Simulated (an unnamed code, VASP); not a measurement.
One calculation of Si, two programs

```
Si
1.0
     0.00000   -3.08021    3.08021
     3.08021   -3.08021    0.00000
     3.08021    0.00000    3.08021
Si
4
Direct
  0.00000 0.00000 0.00000
  0.25000 0.25000 0.25000
  0.50000 0.50000 0.50000
  0.75000 0.75000 0.75000
```

Alike in both runs: task relaxation of cell and atoms; functional PBE; k mesh 12 × 12 × 12; occupations gaussian, width 0.1 eV; no spin polarisation.

|  | VASP | unnamed code |
| --- | --- | --- |
| version | VASP 6.6.1 | unnamed code |
| potentials or method | VASP PAW PBE potentials, release 64 (Si) | scalar-relativistic, plane waves, PAW |
| plane-wave cutoff (eV) | 600 | 420 |
| valence electrons in the cell | 16 | 16 |

VASP gave:

| Item | Value |
| --- | --- |
| gap on the k mesh at the Fermi level, each at its own relaxed structure (eV) | none |
| relaxed volume (Å³/atom) | 14.67 |
| relaxed cell length with the largest relative difference (Å) | 4.362 |

**Question.** What did the unnamed code give for the same quantities?

**Answer.** gap on the k mesh at the Fermi level, each at its own relaxed structure (eV): none; relaxed volume (Å³/atom): 14.66; relaxed cell length with the largest relative difference (Å): 4.360.

A gap of «none» marks a metal or a gap that the smearing closes.

Caveats: the bands computed are all filled at some k points, so no gap is given. PBE usually gives volumes a little too large and moduli too small. Zero-point motion and thermal expansion aren't in these numbers.

Cost of the runs:

|  | VASP | unnamed code |
| --- | --- | --- |
| wall time | not given | 17 s |
| run on | 1 core | 1 thread |
| processor | AMD EPYC 9R45 (Zen 5) | not recorded |
| launch command | `mpirun -np 1 vasp_std > vasp.out` | `dft run input.yaml --threads 1 --pin off --max-ram 2560MiB --backend cpu --events-out ev --progress --plain --runs-dir out` |

Each time is that of a single run on a host shared with other jobs, which can slow it. The unnamed code's time covers its whole relaxation, of 3 steps. The unnamed code was a development build. These times show the scale of the cost.

Follow-up:

There is a warning in the output of the VASP run above:

```
Your highest band is occupied at some k-points! Unless you are
performing a calculation for an insulator or semiconductor, without
unoccupied bands, you have included TOO FEW BANDS!! Please increase
the parameter NBANDS in file INCAR to ensure that the highest band
is unoccupied at all k-points. It is always recommended to include
a few unoccupied bands to accelerate the convergence of
molecular-dynamics runs (even for insulators or semiconductors),
since the presence of unoccupied bands improves wavefunction
prediction and helps to suppress 'band-crossings'.
```

With 12 bands the highest one wasn't always empty. A run without an empty band can't tell whether further states should be occupied, and if they should, its results are off.

The run was repeated with this line in the INCAR, all else as before:

```
NBANDS = 18
```

The warning no longer appears.

|  | first run | second run |
| --- | --- | --- |
| relaxed volume per atom (Å³) | 14.67 | 14.67 |
| relaxed length of the first cell vector (Å) | 4.362 | 4.362 |

Here the values hardly move, which could only be known by checking.

Both runs used VASP 6.6.1, the later one in a build with local bug fixes.
